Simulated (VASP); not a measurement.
Crystal: Co.

```
CELL_PARAMETERS angstrom
1.39264 -4.41775 0.00000
1.39264 4.41775 0.00000
0.00000 0.00000 3.68566
ATOMIC_POSITIONS crystal
Co 0.09800 0.90200 0.91000
Co 0.59800 0.40200 0.59000
Co 0.90200 0.09800 0.09000
Co 0.40200 0.59800 0.41000
```

* Program: VASP 6.6.1
* Task: relaxation of cell and atoms
* Functional: PBE
* Potentials or basis: VASP PAW PBE potentials, release 64 (Co)
* Cutoff: 600 eV
* k mesh: 6 × 6 × 6
* Occupations: gaussian, width 0.1 eV
* Spin: collinear spin, ferromagnetic start
* Starting moments: [0.88, 0.88, 0.88, 0.88] μB

At the start: pressure 85.3 GPa; volume 11.34 Å³/atom.

Task: Where does the relaxation end?

Result: Over 23 steps the energy falls by 2212.8 meV/atom and the volume is 11.56 Å³/atom (+2.0 %); space group Cmce (No. 64, to 0.1 Å) before, Fmmm (No. 69, to 0.1 Å); moment 6.88 μB per cell.

The path:
| step | energy change (eV) | largest force (eV/Å) | pressure (GPa) | volume (Å³) |
| --- | --- | --- | --- | --- |
| 1 | 0.0000 | 10.4726 | 85.32 | 45.35 |
| 2 | -1.4433 | 0.4200 | -22.14 | 97.22 |
| 3 | -6.5226 | 0.6662 | -20.19 | 63.31 |
| 4 | -6.7234 | 1.0223 | -16.70 | 60.97 |
| 5 | -6.8114 | 1.8592 | -8.66 | 57.39 |
| 6 | -6.8208 | 1.6694 | -10.52 | 58.08 |
| 7 | -7.7176 | 1.6135 | -8.44 | 52.59 |
| 8 | -7.2059 | 2.5128 | 60.65 | 38.15 |
| 9 | -8.2228 | 1.5841 | -0.87 | 48.20 |
| 10 | -8.4602 | 0.6539 | 17.62 | 42.99 |
| 11 | -8.4863 | 1.0167 | 11.17 | 44.32 |
| 12 | -8.6615 | 0.8786 | 3.47 | 46.36 |
| 13 | -8.7191 | 0.2642 | 4.45 | 45.65 |
| 14 | -8.7412 | 0.1352 | -4.05 | 47.71 |
| 15 | -8.7496 | 0.0176 | -1.24 | 46.98 |
| 16 | -8.7721 | 0.0411 | -1.30 | 46.81 |
| 17 | -8.8421 | 0.0970 | 0.16 | 46.21 |
| 18 | -8.5431 | 0.2775 | 9.91 | 44.65 |
| 19 | -8.8475 | 0.1024 | 0.65 | 46.08 |
| 20 | -8.8484 | 0.1019 | 1.01 | 45.98 |
| 21 | -8.8458 | 0.0294 | -1.59 | 46.71 |
| 22 | -8.8501 | 0.0721 | -0.05 | 46.26 |
| 23 | -8.8514 | 0.0208 | 0.11 | 46.25 |

Final structure:
```
CELL_PARAMETERS angstrom
1.26676 -4.39220 0.00000
1.26676 4.39220 0.00000
0.00000 0.00000 4.15639
ATOMIC_POSITIONS crystal
Co 0.13411 0.86589 0.99961
Co 0.63411 0.36589 0.50039
Co 0.86589 0.13411 0.00039
Co 0.36589 0.63411 0.49961
```

Caveat: the k points lie up to 0.43 Å⁻¹ apart in the final cell; the highest band isn't always empty, so the run may have too few bands.

The PBE cell relaxation behind this (4 atoms in its input) took 24 min of wall time on one MPI rank of Intel Xeon 6975P-C (Granite Rapids). The command was `mpirun -np 1 vasp_std > vasp.out`. The host was shared with other jobs, which can slow a run.

Follow-up:

There is a warning in the output of the VASP run above:

```
Your highest band is occupied at some k-points! Unless you are
performing a calculation for an insulator or semiconductor, without
unoccupied bands, you have included TOO FEW BANDS!! Please increase
the parameter NBANDS in file INCAR to ensure that the highest band
is unoccupied at all k-points. It is always recommended to include
a few unoccupied bands to accelerate the convergence of
molecular-dynamics runs (even for insulators or semiconductors),
since the presence of unoccupied bands improves wavefunction
prediction and helps to suppress 'band-crossings'.
```

With 24 bands the highest one wasn't always empty. A run without an empty band can't tell whether further states should be occupied, and if they should, its results are off.

The run was repeated with this line in the INCAR, and nothing else changed:

```
NBANDS = 34
```

The warning no longer appears.

|  | first run | second run |
| --- | --- | --- |
| relaxed volume per atom (Å³) | 11.56 | 11.57 |
| relaxed length of the third cell vector (Å) | 4.156 | 4.156 |
| size of the cell's net moment (μB) | 6.88 | 6.88 |

Here the values hardly move, which could only be known by checking.

Both runs used VASP 6.6.1, the later one in a build with local bug fixes. The second took 35 min on one core of an Intel Xeon 6975P-C, on a shared host.
